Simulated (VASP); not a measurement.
## BP: dielectric tensor with r2SCAN

The system is BP.

```
B P
1.0
    -0.05293    2.28344    2.28344
     2.28344   -0.05293    2.28344
     2.28344    2.28344   -0.05293
B P
1 1
Direct
  0.99923 0.99923 0.99923
  0.25077 0.25077 0.25077
```

This cell differs from its parent crystal: epitaxial 111 strain +3.0%.

| Item | Value |
| --- | --- |
| Program | VASP 6.6.1 |
| Task | dielectric tensor |
| Functional | r2SCAN |
| Potentials or basis | VASP PAW PBE potentials, release 64 (B, P) |
| Cutoff | 520 eV |
| k mesh | 8 × 8 × 8 |
| Occupations | gaussian, width 0.01 eV |
| Spin | no spin polarisation |
| Dipole correction | no |
| Further INCAR settings | ALGO = Normal; EDIFF = 1e-08 |

The band gap on the k mesh is 1.37 eV (least direct gap 3.24 eV) and the electronic dielectric tensor (diagonal) is 8.71. The born charges (mean of the diagonal) is B -0.26; P +0.26 e.

Levels at points of the mesh, in eV from the valence-band top:
```
           k point  band 1  band 2  band 3  band 4  band 5  band 6  band 7  band 8
(0.00, 0.00, 0.00)  -15.92   -0.21   -0.21    0.00    3.24    3.24    3.74    7.13
(0.50, 0.00, 0.00)  -12.72   -9.26   -1.88   -1.82    3.80    4.75    5.14   10.66
(0.50, 0.50, 0.00)  -11.04   -8.98   -4.46   -4.09    1.37    1.96   12.24   12.46
(0.50, 0.50, 0.50)  -12.34   -9.24   -2.17   -2.17    3.18    4.68    4.68   10.30
```

Electronic dielectric tensor:
```
 8.71 -0.14 -0.14
-0.14  8.71 -0.14
-0.14 -0.14  8.71
```

Born effective charge tensors (e):
atom 1, B
```
-0.26 -0.03 -0.03
-0.03 -0.26 -0.03
-0.03 -0.03 -0.26
```
atom 2, P
```
0.26 0.03 0.03
0.03 0.26 0.03
0.03 0.03 0.26
```

Dipole moments of the cell (e·Å, modulo the quantum; the electronic one includes what the last applied field induces): ionic 5.649, 5.649, 5.649; electronic 0.000, 0.000, 0.011

It took 24 min on 1 thread of Oxide Virtual Turin-like Processor, with other jobs on the host, peak memory 0.22 GiB.

Caveat: the cell differs from its parent crystal (epitaxial 111 strain +3.0%). A k mesh can miss the band edges.

Refining the calculation:

There is a warning in the output of the VASP run above:

```
One or more components of EFIELD_PEAD are too large for comfort. In
all probability, you are too near to the onset of Zener tunneling.
Possible SOLUTIONS:
) Choose a smaller electric field.
) Use a less dense grid of k-points.
```

The finite field is too strong for this gap and k mesh. Near the onset of Zener tunnelling the polarised state is no longer stable, and the response needn't be linear. A weaker field also needs a tight EDIFF, as the signal shrinks with it.

So the calculation was run again with this line in the INCAR, and nothing else changed:

```
EFIELD_PEAD = 0.002 0.002 0.002
```

The warning no longer appears.

|  | first run | second run |
| --- | --- | --- |
| electronic dielectric constant, mean of the diagonal | 8.71 | 8.69 |

Here the values hardly move, which could only be known by checking.

Both runs used VASP 6.6.1, the later one in a build with local bug fixes. The second took 13 min on one core of an Intel Xeon Platinum 8375C, on a shared host.

The calculation was launched with:

```sh
cat potpaw_PBE.64/B/POTCAR potpaw_PBE.64/P/POTCAR > POTCAR
mpirun -np 1 vasp_std > vasp.out
```
